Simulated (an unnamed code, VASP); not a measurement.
# Cross-check of SiO2 between VASP and the unnamed code

Aim: how closely do two programs agree when they are given the same cell, functional and k mesh? The cell is taken from a series of runs on this material, whose earlier steps may have relaxed, scaled, displaced or heated it; both programs get it as it stands.

Main program and level: unnamed code; plane waves, with VASP 6.6.1 beside it; LDA.

**1. The structure**

The cell holds 3 atoms: 1 Si and 2 O. Cell: a = 2.712 Å, b = 2.616 Å, c = 28.700 Å, α = 90.0°, β = 90.0°, γ = 121.2°. Vacuum lies along c.

**2. The unnamed code: zone-centre phonons, LDA, pair 1**

The unnamed code runs on its PAW soft_1 files.

Second derivatives magnify differences that forces hide, and they need a tight electronic threshold.

The input, input.yaml:

```yaml
crystal:
  lattice:
    - [2.7117990012, 0.0, 0.0]
    - [-1.3558995006, 2.2366541189, 0.0]
    - [0.0, 0.0, 28.7]
  atoms:
    - { symbol: Si, position: [0.335711982, 0.671423964, 0.3484320557] }
    - { symbol: O, position: [0.6654773423, 0.3309546846, 0.3858059447] }
    - { symbol: O, position: [0.6654773423, 0.3309546846, 0.3110581667] }
  periodic: [true, true, false]
kpoints:
  mp_grid: { grid: [12, 12, 1] }
hamiltonian:
  xc: lda
  pseudopotentials: { kind: paw, paw: { folder: soft_1 }, xc_functional: pbe }
scf:
  occupations: { method: fixed }
output:
  eigenvalues: true
phonons:
  method: dfpt
```

Launch:

```bash
dft run input.yaml --threads 4 --pin off --max-ram 16384MiB --backend cpu --events-out ev --progress --plain --runs-dir out
```

Numbers of over 12 decimals in the logs are rounded to 6 here.

What it wrote:

```text
Warning: crystal.symmetry: narrowed to the stabiliser of the run's FFT grids — unitary ops 4 → 2. A phonons.method: dfpt run fills in the rows of the dynamical matrix that it does not solve by its symmetry operations, which is exact only for operations that map its FFT grids onto themselves: filled in by any other, the frequencies could depend on the order in which like atoms are typed, or, by more than the grids' own error, on where the crystal sits among the grids' points. Excluded: 2 operations. The run can therefore solve more perturbations, solve them on more k-points, or both, and cost more. [rest of the remark cut]
Engine: dft, aarch64-unknown-linux-gnu
Pseudopotentials: kind: paw
Pseudopotential: Si, paw, valence charge 4, recommended cutoff 420 eV (normal), soft_1/Si.paw
Pseudopotential: O, paw, valence charge 6, recommended cutoff 420 eV (normal), soft_1/O.paw
Functional definition: SPW92
  exchange = slater_x
  correlation = pw_c
Crystal: 3 atoms, lattice volume = 174.076 Å³
Basis set: ecut = 420 eV, 3489 PW (Γ), exchange–correlation on 40×40×384 points (8 copies of the dense FFT grid, shifted against one another)
Bands: 12, of which v1, the nominal top of the filled ones, is band 8 counted from 1 (7 counted from 0)
Symmetry: 4 space group operations
k-points: 43 of 144 (irreducible under 2 space group operations, time reversal used)
Non-local potential: Si, projectors of the file, l = 0: 2, l = 1: 2, l = 2: 1
Non-local potential: O, projectors of the file, l = 0: 2, l = 1: 2, l = 2: 1
PAW form: soft (Blöchl's): semilocal exchange-correlation on the pseudo side does not see the compensation charge
PAW frozen core: Si, regenerated for the run's functional, and the local potential with it (the file was generated under x = pbe(κ = 0.804, μ = 0.219515), c = pbe(β = 0.066725))
PAW frozen core: O, regenerated for the run's functional, and the local potential with it (the file was generated under x = pbe(κ = 0.804, μ = 0.219515), c = pbe(β = 0.066725))
PAW one-centre angular grid: Si, 110 points (default); XC on 64 Gauss nodes
PAW one-centre angular grid: O, 110 points (default); XC on 64 Gauss nodes
Initial density: superposition of atomic densities (neutral atoms: chi_scale 0, normalization atom)
Initial wavefunctions: pseudopotential atomic-orbital guess
Functional: x = slater, c = lda
SCF iter   1: F=—  HF=-1721.574786 eV  |F-HF|=—  |Δ(HF+E_count)|=         —  Δρ=6.35e-2  dr2=6.92e0  ethr=3.10e-3  ⟨swp⟩=7.7  Hψ=4175  notcnv=0  defer=84
preconditioner: auto → none  [insulator: Δε(μ)=4.708 eV  Ē_g=17.421 eV  n_scr=16 (ndim 8)  ℏωp=11.3 eV  f_vac=0.800  ε∞_Penn≈1.4]
SCF iter   2: F=—  HF=-1720.067790 eV  |F-HF|=—  |Δ(HF+E_count)|=    1.51e0  Δρ=3.97e-2  dr2=1.78e0  ethr=3.10e-3  ⟨swp⟩=6.7  Hψ=2510  notcnv=0  defer=86
SCF iter   3: F=—  HF=-1719.571012 eV  |F-HF|=—  |Δ(HF+E_count)|=   4.97e-1  Δρ=1.05e-2  dr2=7.94e-2  ethr=3.10e-3  ⟨swp⟩=4.3  Hψ=1674  notcnv=0  defer=84
SCF iter   4: F=—  HF=-1719.553341 eV  |F-HF|=—  |Δ(HF+E_count)|=   1.77e-2  Δρ=1.15e-3  dr2=3.61e-3  ethr=4.96e-4  ⟨swp⟩=3.5  Hψ=1114  notcnv=0  defer=86
SCF iter   5: F=—  HF=-1719.552061 eV  |F-HF|=—  |Δ(HF+E_count)|=   1.28e-3  Δρ=2.90e-4  dr2=7.51e-5  ethr=2.25e-5  ⟨swp⟩=3.8  Hψ=1314  notcnv=0  defer=86
SCF iter   6: F=—  HF=-1719.552056 eV  |F-HF|=—  |Δ(HF+E_count)|=   5.14e-6  Δρ=7.92e-5  dr2=4.82e-6  ethr=4.70e-7  ⟨swp⟩=3.6  Hψ=1260  notcnv=0  defer=86
SCF iter   7: F=—  HF=-1719.552059 eV  |F-HF|=—  |Δ(HF+E_count)|=   3.00e-6  Δρ=1.68e-5  dr2=2.17e-7  ethr=3.01e-8  ⟨swp⟩=2.6  Hψ=920  notcnv=0  defer=86
SCF iter   8: F=—  HF=-1719.552099 eV  |F-HF|=—  |Δ(HF+E_count)|=   4.01e-5  Δρ=1.11e-6  dr2=1.27e-9  ethr=1.36e-9  ⟨swp⟩=3.2  Hψ=1117  notcnv=0  defer=86
SCF iter   9: F=-1719.552099 eV  HF=-1719.552099 eV  |F-HF|=4.14e-11  |Δ(HF+E_count)|=  6.32e-11  Δρ=2.32e-7  dr2=2.34e-11  ethr=1.00e-12  ⟨swp⟩=25.4  Hψ=7496  notcnv=0
SCF 1 converged in 9 iterations: F = -1719.552099 eV  dr2 = 2.34e-11
  greatest PAW one-centre occupation: 0.866 electrons in one spin orbital (limit 2), on the O atom at site 2 (counted from 0), in its partial waves of l = 0
DFPT response loops at Γ: preconditioner auto → none (the input reference at scf.mixing.eps_inf says where Resta's filter doesn't serve); β = 0.50; Broyden in place of MSR1
SCF converged after 9 iterations
Free energy (F): -1719.552099 eV
Harris-Foulkes:  -1719.552099 eV  (|F-HF|=4.14e-11)
Internal energy: -1719.552099 eV  (E = F + TS)
E sigma→0 (E₀):  -1719.552099 eV
Fermi energy:    -8.912311 eV
--- Per-component energies (eV) ---
  E_band       = -264.041737
  E_kinetic    = 384.271805
  E_local      = -23512.587963  (includes V_loc(G=0)·N_el)
  E_nonlocal   = 128.854516
  E_hartree    = 11528.597263
  E_xc         = -198.358418
  E_vxc        = -231.385148  (∫ρ·V_xc dr)
  E_paw        = -787.930391  (= ΣΔE_a)
  E_vpaw       = -90.391046  (= ΣTr[D̂ρ^β])
  E_aug_tail   = 0.001594  (compensation charges beyond the density's cutoff)
  E_ewald      = 10737.321321
  E_core_change = 0.278174  (= ΣΔE_core)
  E_smearing   = -0.000000  (= −TS)
  E_closure    = -0.000000  (closes the sum)
  Σ components = -1719.552099   (vs F -1719.552099, Δ=0.00e0)
--- Band table (eV; the first three rows and the last of 43) ---
  k-point 0: bands = [... 4 lower, -11.1003, -10.0783, -9.8599, -9.6700, -6.0382, -0.8926 (-0.8927°), -0.2979, 0.0811]
  k-point 1: bands = [... 4 lower, -11.5427, -10.1976, -9.9573, -9.9143, -5.5440, -0.5698 (-0.5699°), -0.1153, 0.3301]
  k-point 2: bands = [... 4 lower, -11.9060, -11.2033, -10.2133, -9.7823, -4.7560, 0.1231 (0.1231°), 0.1805, 0.4465]
  k-point 42: bands = [... 4 lower, -13.9205, -13.3356, -12.1822, -9.0793, -3.5723, -1.2388, 2.8408, 3.7157]
  ° read free of the cell's end (the report's vacuum.weakly_bound_levels)
--- Phonons (Γ-DFPT): 9 representative perturbations + reference, on 43 of 144 k-points (Σ response iterations 36) ---
  ASR residual: 1.055e-4 → 0.000e0 eV/Å²; symmetrization residual: 3.336e-6 eV/Å²
  The last average, over the group as it would stand without the narrowing to the FFT grids, took up to 1.200e-6 eV/Å² of the zone centre's force constants
  ASR residual per site (eV/Å²): 6.39e-5 1.05e-4 1.05e-4
  Γ frequencies (cm⁻¹): -348.90 -270.97 0.00 0.00 0.00 354.25 452.28 857.46 868.75
  non-analytic LO–TO correction: not included (Born effective charges unavailable; polar crystals: no LO–TO splitting at Γ)
```

The job ended after 19 s (4 threads of Arm Neoverse V1, shared host; peak memory 0.6 GiB).

(Continued in part 2 of 3.)

[Lines on the potential files, build, host, timing and source positions are cut from VASP's logs without a mark.]

[Logs are printed without paths, hosts, clocks, repeated set-up lines and the standing remarks that a program may print on its own settings, such as how far it seeks lower states.]

[Hosts, paths, dates, database ids (printed as entryN), source tags and the programs' standing remarks are cut or masked in the printed files.]

[VASP runs that did not converge can be left out without a line of their own.]
